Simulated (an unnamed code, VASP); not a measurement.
# Cross-check of GaP between VASP and the unnamed code, part 2 of 2

One calculation is typed for both programs; each brings its own data sets and cutoff. How far apart do they land?

VASP 6.6.1 and the unnamed code.

So far: Starting point; VASP: G0W0 gap, PBE.

## Step 3: unnamed code: G0W0 gap, PBE

Level of this step: the unnamed code beside VASP: G0W0 on Kohn-Sham DFT, plane waves, PBE, G0W0 (unnamed code).

The unnamed code runs on its default PAW (the set named soft_2) files.

The same cell, functional and mesh now go to the unnamed code, which takes its cutoff from its data sets.

Input file input.yaml:

```yaml
crystal:
  lattice:
    - [0.0, 2.72525, 2.72525]
    - [2.72525, 0.0, 2.72525]
    - [2.72525, 2.72525, 0.0]
  atoms:
    - { symbol: Ga, position: [0.0, 0.0, 0.0] }
    - { symbol: P, position: [0.75, 0.75, 0.75] }
hamiltonian:
  xc: pbe
  pseudopotentials: { kind: paw }
kpoints:
  mp_grid: { grid: [4, 4, 4] }
scf:
  occupations: { method: fixed }
gw:
  n_empty_bands: 319
  ecut_chi: 230.0
  qp_bands: [v2, c2]
  qp_kpoints: band_edges
  screening: { model: contour_deformation }
```

Started as:

```bash
> dft run input.yaml --threads 4 --pin off --max-ram 9216MiB --backend cpu --events-out ev --progress --plain --runs-dir out
```

Numbers of over 12 decimals in the logs are rounded to 6 here.

What it wrote:

```text
Engine: dft, aarch64-unknown-linux-gnu
Pseudopotentials: kind: paw
Pseudopotential: Ga, paw, valence charge 13, recommended cutoff 420 eV (normal), Ga.paw
Pseudopotential: P, paw, valence charge 5, recommended cutoff 420 eV (normal), P.paw
Functional definition: PBE
  parameter kappa = 0.804
  parameter beta = 0.066725
  exchange = pbe_x(kappa = kappa, mu = beta*pi^2/3)
  correlation = pbe_c(beta = beta)
Crystal: 2 atoms, lattice volume = 40.481 Å³
Basis set: ecut = 420 eV, 749 PW (Γ)
Bands: 13, of which v1, the nominal top of the filled ones, is band 9 counted from 1 (8 counted from 0)
Symmetry: 24 space group operations
Space group: F-43m (ITA 216), of the structure as read, at distance tolerance 3.4e-5 Å
k-points: 8 of 64 (time reversal used)
Non-local potential: Ga, projectors of the file, l = 0: 2, l = 1: 2, l = 2: 3, l = 3: 1
Non-local potential: P, projectors of the file, l = 0: 2, l = 1: 2, l = 2: 2
PAW form: soft (Blöchl's): semilocal exchange-correlation on the pseudo side does not see the compensation charge
PAW one-centre angular grid: Ga, 590 points (default); XC on 64 Gauss nodes
PAW one-centre angular grid: P, 110 points (default); XC on 64 Gauss nodes
Initial density: superposition of atomic densities (neutral atoms: chi_scale 0, normalization atom), corrected by the library's trained network
Initial wavefunctions: pseudopotential atomic-orbital guess
Functional: x = pbe(κ = 0.804, μ = 0.219515), c = pbe(β = 0.066725)
SCF iter   1: F=—  HF=-4539.409018 eV  |F-HF|=—  |Δ(HF+E_count)|=         —  Δρ=1.82e-3  dr2=8.19e-4  ethr=1.77e-3  ⟨swp⟩=5.0  Hψ=552  notcnv=0  defer=12
preconditioner: auto → none  [insulator: Δε(μ)=1.644 eV  Ē_g=15.445 eV  n_scr=14 (ndim 8)  ℏωp=24.8 eV  f_vac=0.011  ε∞_Penn≈3.6]
SCF iter   2: F=—  HF=-4539.408134 eV  |F-HF|=—  |Δ(HF+E_count)|=   8.84e-4  Δρ=8.37e-4  dr2=1.63e-4  ethr=4.55e-6  ⟨swp⟩=2.9  Hψ=276  notcnv=0  defer=14
SCF iter   3: F=—  HF=-4539.408041 eV  |F-HF|=—  |Δ(HF+E_count)|=   9.32e-5  Δρ=3.03e-4  dr2=1.90e-5  ethr=9.05e-7  ⟨swp⟩=2.0  Hψ=192  notcnv=0  defer=13
SCF iter   4: F=—  HF=-4539.408057 eV  |F-HF|=—  |Δ(HF+E_count)|=   1.58e-5  Δρ=1.28e-4  dr2=3.40e-6  ethr=1.05e-7  ⟨swp⟩=2.5  Hψ=135  notcnv=0  defer=9
SCF iter   5: F=—  HF=-4539.408063 eV  |F-HF|=—  |Δ(HF+E_count)|=   5.75e-6  Δρ=2.97e-5  dr2=1.93e-7  ethr=1.89e-8  ⟨swp⟩=2.9  Hψ=175  notcnv=0  defer=10
SCF iter   6: F=-4539.408063 eV  HF=-4539.408063 eV  |F-HF|=3.76e-9  |Δ(HF+E_count)|=   8.56e-8  Δρ=9.87e-6  dr2=1.90e-8  ethr=5.56e-10  ⟨swp⟩=6.4  Hψ=528  notcnv=0
SCF 1 converged in 6 iterations: F = -4539.408063 eV  dr2 = 1.90e-8
  greatest PAW one-centre occupation: 0.994 electrons in one spin orbital (limit 2), on the Ga atom at site 0 (counted from 0), in its partial waves of l = 2
NSCF: frozen V_eff on 8 k-points
G₀W₀ screening: q 1/8
G₀W₀ screening: q 2/8 (q-point 5)
G₀W₀ screening: q 3/8 (q-point 6)
G₀W₀ screening: q 4/8 (q-point 2)
G₀W₀ screening: q 5/8 (q-point 4)
G₀W₀ screening: q 6/8 (q-point 8)
G₀W₀ screening: q 7/8 (q-point 3)
G₀W₀ screening: q 8/8 (q-point 7)
G₀W₀ self-energy: k 1/6
G₀W₀ self-energy: k 2/6
G₀W₀ self-energy: k 3/6
G₀W₀ self-energy: k 4/6
G₀W₀ self-energy: k 5/6
G₀W₀ self-energy: k 6/6
NSCF: frozen V_eff on 1 k-points
SCF converged after 6 iterations
Free energy (F): -4539.408063 eV
Harris-Foulkes:  -4539.408063 eV  (|F-HF|=3.76e-9)
Internal energy: -4539.408063 eV  (E = F + TS)
E sigma→0 (E₀):  -4539.408063 eV
Fermi energy:    7.131629 eV
--- Per-component energies (eV) ---
  E_band       = -57.820580
  E_kinetic    = 186.778752
  E_local      = -2201.177235  (includes V_loc(G=0)·N_el)
  E_nonlocal   = 459.085499
  E_hartree    = 1018.098807
  E_xc         = -130.813254
  E_vxc        = -119.085701  (∫ρ·V_xc dr)
  E_paw        = -2558.735583  (= ΣΔE_a)
  E_vpaw       = -419.612512  (= ΣTr[D̂ρ^β])
  E_aug_tail   = -0.000104  (compensation charges beyond the density's cutoff)
  E_ewald      = -1312.644944
  E_smearing   = -0.000000  (= −TS)
  E_closure    = -0.000000  (closes the sum)
  Σ components = -4539.408063   (vs F -4539.408063, Δ=0.00e0)
--- Band table (eV; the first three rows and the last of 8) ---
  k-point 0: bands = [... 5 lower, -5.3690, 7.1316, 7.1316, 7.1316, 8.9509, 10.9864, 10.9864, 10.9864]
  k-point 1: bands = [... 5 lower, -4.5925, 3.2440, 6.4645, 6.4645, 9.2706, 11.8439, 11.8439, 13.4732]
  k-point 2: bands = [... 5 lower, -3.2973, 0.4779, 6.0070, 6.0070, 8.7872, 11.8176, 11.8176, 15.3976]
  k-point 7: bands = [... 5 lower, -2.2986, 0.5580, 3.5434, 3.6948, 11.8190, 11.9815, 13.2063, 13.2586]
--- G₀W₀: contour deformation, 7 samples at zero and on the imaginary axis and 2 off it, 64 q-points, 319 empty bands' worth ---
  eigenvalues of the whole cell's RPA ε∞ on this k-mesh (on a slab, of 1 + 4πα/V) = 18.1451, 18.1451, 18.1451; static W/v taken at q = 0 is 0.055111
  bands read: the sum over 328 bands ends inside a degenerate multiplet in 1 slot, whose members it reads at an even weight; the widest, k=6: bands 328 to 329 (counted from 1) at 1/2 each
  gw.qp_kpoints: band_edges: 6 of 8 stored k-points solved, in 1 pass; an edge of the gap read off the rows below is read off those points alone
    valence top: of the k-points left out ik 5 came nearest to being solved in a further pass, in band 9 (counted from 1, as in the quasiparticle table): it holds the edge there only if its correction is more favourable than any solved in that band by at least 1.209 eV; those differ by 0.081 eV
    conduction bottom: of the k-points left out ik 4 came nearest to being solved in a further pass, in band 10 (counted from 1, as in the quasiparticle table): it holds the edge there only if its correction is more favourable than any solved in that band by at least 0.810 eV; those differ by 0.235 eV
    ik  band        ε_KS         Σx   Σc(E_QP)       V_xc       Z   E_QP_lin       E_QP  E_QP is
     0     8      7.1316   -17.4010     1.3307   -15.3972  0.7642     6.4530     6.4585  root
     0     9      7.1316   -17.4010     1.3307   -15.3972  0.7642     6.4530     6.4585  root
     0    10      8.9509   -10.4869    -4.6920   -15.2509  0.7748     9.0229     9.0228  root
     0    11     10.9864    -7.3573    -4.6090   -12.0189  0.7730    11.0390    11.0389  root
     1     8      6.4645   -16.8948     1.4824   -14.7184  0.7617     5.7640     5.7705  root
     1     9      6.4645   -16.8948     1.4824   -14.7184  0.7617     5.7640     5.7705  root
     1    10      9.2706    -8.9947    -4.4930   -13.5195  0.7777     9.3024     9.3024  root
     1    11     11.8439    -7.3997    -4.8414   -12.3000  0.7602    11.9029    11.9028  root
     2     8      6.0070   -16.7865     1.6693   -14.3988  0.7582     5.2811     5.2886  root
     2     9      6.0070   -16.7865     1.6693   -14.3988  0.7582     5.2811     5.2886  root
     2    10      8.7872    -9.1518    -4.3401   -13.4945  0.7807     8.7898     8.7898  root
     2    11     11.8176    -6.9471    -4.7737   -11.7604  0.7619    11.8573    11.8572  root
     3     8      5.4394   -16.3264     1.7924   -13.8093  0.7545     4.7058     4.7147  root
     3     9      5.4394   -16.3264     1.7924   -13.8093  0.7545     4.7058     4.7147  root
     3    10      9.2883    -7.4163    -4.2204   -11.5859  0.7837     9.2375     9.2375  root
     3    11     10.8362    -7.7763    -4.6680   -12.4258  0.7689    10.8178    10.8178  root
     6     8      4.4358   -16.1292     2.2165   -13.1582  0.7417     3.6690     3.6814  root
     6     9      4.4358   -16.1292     2.2165   -13.1582  0.7417     3.6690     3.6814  root
     6    10      8.7605    -6.7647    -3.9696   -10.5714  0.7915     8.5979     8.5975  root
     6    11      8.9346    -7.7768    -4.1563   -11.8723  0.7838     8.8738     8.8738  root
     7     8      3.5434   -15.8077     2.4688   -12.5791  0.7338     2.7765     2.7837  root
     7     9      3.6948   -15.0892     2.2688   -12.0852  0.7315     2.9492     2.9596  root
     7    10     11.8190    -7.2995    -4.5633   -11.7704  0.7642    11.7267    11.7265  root
     7    11     11.9815    -8.8360    -5.3127   -14.2934  0.7499    12.1262    12.1262  root
```

The job ended after 39 s (4 threads of Arm Neoverse V1, shared host; peak memory 0.74 GiB).

Reading the cycles: dr2 is the Hartree energy of the density residual (eV), the measure of convergence; HF is the Harris–Foulkes estimate of the energy, which meets the free energy F at convergence.

## Step 4: Differences

Known differences besides the potentials themselves: the two programs' PAW sets differ in cores and partial waves; the cutoff is 420 eV in the unnamed code and 430 eV in VASP; VASP leaves aspherical gradient terms in its spheres out (LASPH is not set), the unnamed code keeps them; the unnamed code integrates over frequency by contour deformation, VASP on a grid of NOMEGA points. Total energies have different zeros and are not compared.

Both answers:

```csv
quantity,unnamed code,VASP,difference
G0W0 gap on the mesh (eV),2.14,2.19,-0.04
PBE gap under it (eV),1.63,1.62,0.00
```

## Step 5: Summary of results

```yaml
difference_in_g0w0_gap_on_the_mesh_g0w0_gap_pbe: -0.041 eV
```

The difference in G0W0 gap on the mesh is -0.041 eV (G0W0 gap, PBE), within the 0.15 eV picked in this series as the mark of a large difference. How closely two codes agree says nothing of how well the functional describes the real material.

[Lines on the potential files, build, host, timing and source positions are cut from VASP's logs without a mark.]

[Logs are printed without paths, hosts, clocks, repeated set-up lines and the standing remarks that a program may print on its own settings, such as how far it seeks lower states.]

[Hosts, paths, dates, database ids (printed as entryN), source tags and the programs' standing remarks are cut or masked in the printed files.]
